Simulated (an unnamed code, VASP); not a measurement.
# Si3Sn in VASP and in the unnamed code

```
CELL_PARAMETERS angstrom
2.32438 -2.32450 0.00000
2.32438 2.32450 0.00000
0.00000 0.00000 6.78500
ATOMIC_POSITIONS crystal
Si 0.00000 0.00000 0.68470
Si 0.00000 0.00000 0.31530
Si 0.50000 0.50000 0.50000
Sn 0.50000 0.50000 0.00000
```

Alike in both runs: task relaxation of cell and atoms; functional PBE; k mesh 14 × 14 × 8; occupations gaussian, width 0.1 eV; no spin polarisation.

|  | VASP | unnamed code |
| --- | --- | --- |
| version | VASP 6.6.1 | unnamed code |
| potentials or method | VASP PAW PBE potentials, release 64 (Si, Sn_d), cutoff 600 eV | scalar-relativistic, plane waves, PAW |
| valence electrons in the cell | 26 | 26 |

The unnamed code gave:

- gap on the k mesh at the Fermi level, each at its own relaxed structure (eV): none
- relaxed volume (Å³/atom): 18.27
- relaxed length of the cell vector where the two differ most in proportion (Å): 3.284

Task: Which values does VASP return?

Result: gap on the k mesh at the Fermi level, each at its own relaxed structure (eV): none; relaxed volume (Å³/atom): 18.26; relaxed length of the cell vector where the two differ most in proportion (Å): 3.282.

A gap of «none» marks a metal or a gap that the smearing closes. The unnamed code's warnings: near symmetry operations not taken.

Noted on VASP's run: too few bands were computed for a metal, which may touch its energy and stress.

Time and hardware:

|  | VASP | unnamed code |
| --- | --- | --- |
| wall time | not given | 212 s |
| run on | 1 core | 1 thread |
| processor | Intel Xeon 6975P-C (Granite Rapids) | Intel Xeon at 2.5 GHz (Skylake/Cascade Lake) |
| launch command | `mpirun -np 1 vasp_std > vasp.out` | `dft run input.yaml --threads 1 --pin off --max-ram 2560MiB --backend cpu --events-out ev --progress --plain --runs-dir out` |

Each time is that of a single run on a shared host, so it is rough. The unnamed code's time covers its whole relaxation, of 5 steps. The unnamed code was a development build. These times show the scale of the cost.

Checking the settings:

There is a warning in the output of the VASP run above:

```
Your highest band is occupied at some k-points! Unless you are
performing a calculation for an insulator or semiconductor, without
unoccupied bands, you have included TOO FEW BANDS!! Please increase
the parameter NBANDS in file INCAR to ensure that the highest band
is unoccupied at all k-points. It is always recommended to include
a few unoccupied bands to accelerate the convergence of
molecular-dynamics runs (even for insulators or semiconductors),
since the presence of unoccupied bands improves wavefunction
prediction and helps to suppress 'band-crossings'.
```

With 17 bands the highest one wasn't always empty. A run without an empty band can't tell whether further states should be occupied, and if they should, its results are off.

The run was repeated with this line in the INCAR, and nothing else changed:

```
NBANDS = 24
```

The warning no longer appears.

|  | first run | second run |
| --- | --- | --- |
| relaxed volume per atom (Å³) | 18.26 | 18.25 |
| relaxed length of the first cell vector (Å) | 3.282 | 3.282 |

Here the values hardly move, which could only be known by checking.

Both runs used VASP 6.6.1, the later one in a build with local bug fixes.
